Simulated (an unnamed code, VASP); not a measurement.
**Fe in VASP and in the unnamed code**

```
CELL_PARAMETERS angstrom
2.55376 0.00000 0.00000
-1.27688 2.21162 0.00000
0.00000 0.00000 8.34057
ATOMIC_POSITIONS crystal
Fe 0.00000 0.00000 0.00000
Fe 0.00000 0.00000 0.50000
Fe 0.33333 0.66667 0.25000
Fe 0.66667 0.33333 0.75000
```

Alike in both runs: task relaxation of cell and atoms; functional BLYP; k mesh 14 × 14 × 4; occupations fermi-dirac, width 0.1 eV; no spin polarisation.

```csv
,VASP,unnamed code
version,VASP 6.6.1,unnamed code
potentials or method,"VASP PAW PBE potentials, release 64 (Fe), cutoff 600 eV","plane waves (420 eV) with PAW, scalar-relativistic"
valence electrons in the cell,32,64
```

|  | VASP | unnamed code | unnamed code less VASP |
| --- | --- | --- | --- |
| relaxed volume (Å³/atom) | 10.68 | 10.68 | 0.000 |
| relaxed cell length with the largest relative difference (Å) | 7.987 | 7.988 | +0.0009 |

VASP's potentials were made for PBE, not for BLYP. VASP's potentials hold 32 valence electrons a cell and the unnamed code's 64, so a difference there can come from the potentials and not from the codes.

Noted on VASP's run: too few bands were computed for a metal, which may touch its energy and stress.

Cost of the runs:

- unnamed code: 25 s of wall time on 2 threads of an Arm Neoverse V2, started by `dft run input.yaml --threads 2 --pin off --max-ram 5120MiB --backend cpu --events-out ev --progress --plain --runs-dir out`.

Each time is that of a single run on a host shared with other jobs, which can slow it. The unnamed code's time covers its whole relaxation, of 8 steps. The unnamed code was a development build.

Follow-up:

The output of the VASP run above holds a warning:

```
Your highest band is occupied at some k-points! Unless you are
performing a calculation for an insulator or semiconductor, without
unoccupied bands, you have included TOO FEW BANDS!! Please increase
the parameter NBANDS in file INCAR to ensure that the highest band
is unoccupied at all k-points. It is always recommended to include
a few unoccupied bands to accelerate the convergence of
molecular-dynamics runs (even for insulators or semiconductors),
since the presence of unoccupied bands improves wavefunction
prediction and helps to suppress 'band-crossings'.
```

With 20 bands the highest one wasn't always empty. A run without an empty band can't tell whether further states should be occupied, and if they should, its results are off.

The run was repeated with this line in the INCAR, all else as before:

```
NBANDS = 28
```

The warning no longer appears.

|  | first run | second run |
| --- | --- | --- |
| relaxed volume per atom (Å³) | 10.68 | 10.68 |
| relaxed length of the third cell vector (Å) | 7.987 | 7.987 |

Here the values hardly move, which could only be known by checking.

Both runs used VASP 6.6.1, the later one in a build with local bug fixes.
